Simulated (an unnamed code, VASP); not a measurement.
One calculation of Ba3O, two programs

INCAR

```
SYSTEM = Ba3O
PREC = Accurate
ENCUT = 600
EDIFF = 1E-7
ISMEAR = 0
SIGMA = 0.1
LREAL = .False.
LASPH = .True.
NELM = 80
ALGO = Normal
ISIF = 3
LWAVE = .False.
LCHARG = .False.
GGA = PE
IBRION = 2
NSW = 100
EDIFFG = -0.01
```

File KPOINTS:

```
regular mesh
0
Gamma
  10 10 10
  0 0 0
```

Contents of POSCAR:

```
Ba3O
1.0
    5.0963166571      0.0000000000      0.0000000000
    0.0000000000      5.0963166571      0.0000000000
    0.0000000000      0.0000000000      5.0963166571
Ba O
3 1
Direct
    0.0000000000      0.5000000000      0.5000000000
    0.5000000000      0.0000000000      0.5000000000
    0.5000000000      0.5000000000      0.0000000000
    0.0000000000      0.0000000000      0.0000000000
```

Input for the unnamed code:

```yaml
crystal:
  lattice:
    - [5.0963166571, 0.0, 0.0]
    - [0.0, 5.0963166571, 0.0]
    - [0.0, 0.0, 5.0963166571]
  atoms:
    - { symbol: Ba, position: [0.0, 0.5, 0.5] }
    - { symbol: Ba, position: [0.5, 0.0, 0.5] }
    - { symbol: Ba, position: [0.5, 0.5, 0.0] }
    - { symbol: O, position: [0.0, 0.0, 0.0] }
basis:
  ecutwfc: 420
kpoints:
  mp_grid: { grid: [10, 10, 10] }
hamiltonian:
  xc: pbe
scf:
  occupations: { method: gaussian, width: 0.1 }
output:
  forces: true
  stress: true
  eigenvalues: true
relax:
  adjacent_minimum: "off"
  f_tol: 0.01
  max_steps: 80
  cell: { stress_tol: 0.05 }
```

Alike in both runs: task relaxation of cell and atoms; functional PBE; k mesh 10 × 10 × 10; occupations gaussian, width 0.1 eV; no spin polarisation.

|  | VASP | unnamed code |
| --- | --- | --- |
| version | VASP 6.6.1 | unnamed code |
| potentials or method | VASP PAW PBE potentials, release 64 (Ba_sv, O), cutoff 600 eV | scalar-relativistic, plane waves, PAW |
| valence electrons in the cell | 36 | 36 |

```csv
,VASP,unnamed code,unnamed code less VASP
"gap on the k mesh at the Fermi level, each at its own relaxed structure (eV)",none,none,-
relaxed volume (Å³/atom),35.20,33.09,-2.109
relaxed cell length with the largest relative difference (Å),5.202,5.096,-0.1060
```

A gap of «none» marks a metal or a gap that the smearing closes. One of these differences is far larger than is usual between the two programs; its cause wasn't traced.

Spin-orbit coupling is off throughout. Noted on VASP's run: too few bands were computed for a metal, which may touch its energy and stress.

How long it took:

|  | unnamed code | VASP |
| --- | --- | --- |
| wall time | 14 s | not given |
| run on | 1 thread | 1 core |
| processor | Intel Xeon 6975P-C (Granite Rapids) | AMD EPYC 7R43 (Zen 3) |
| launch command | `dft run input.yaml --threads 1 --pin off --max-ram 2560MiB --backend cpu --events-out ev --progress --plain --runs-dir out` | `mpirun -np 1 vasp_std > vasp.out` |

Each run was timed once on a host shared with other jobs, which can slow it. The unnamed code's time covers its whole relaxation, of 2 steps. The unnamed code was a development build.

Refining the calculation:

There is a warning in the output of the VASP run above:

```
Your highest band is occupied at some k-points! Unless you are
performing a calculation for an insulator or semiconductor, without
unoccupied bands, you have included TOO FEW BANDS!! Please increase
the parameter NBANDS in file INCAR to ensure that the highest band
is unoccupied at all k-points. It is always recommended to include
a few unoccupied bands to accelerate the convergence of
molecular-dynamics runs (even for insulators or semiconductors),
since the presence of unoccupied bands improves wavefunction
prediction and helps to suppress 'band-crossings'.
```

With 22 bands the highest one wasn't always empty. A run without an empty band can't tell whether further states should be occupied, and if they should, its results are off.

So the calculation was run again with this line in the INCAR, all else as before:

```
NBANDS = 31
```

The warning no longer appears.

|  | first run | second run |
| --- | --- | --- |
| energy per atom, σ → 0 (eV) | -2.6403 | -2.6448 |
| relaxed length of the first cell vector (Å) | 5.202 | 5.190 |

With the change the energy per atom falls by 0.0045 eV. As far as this setting goes, the second run's values are the better ones. The other settings and the input cell are as before, and weren't tested.

Both runs used VASP 6.6.1, the later one in a build with local bug fixes that don't change this comparison.
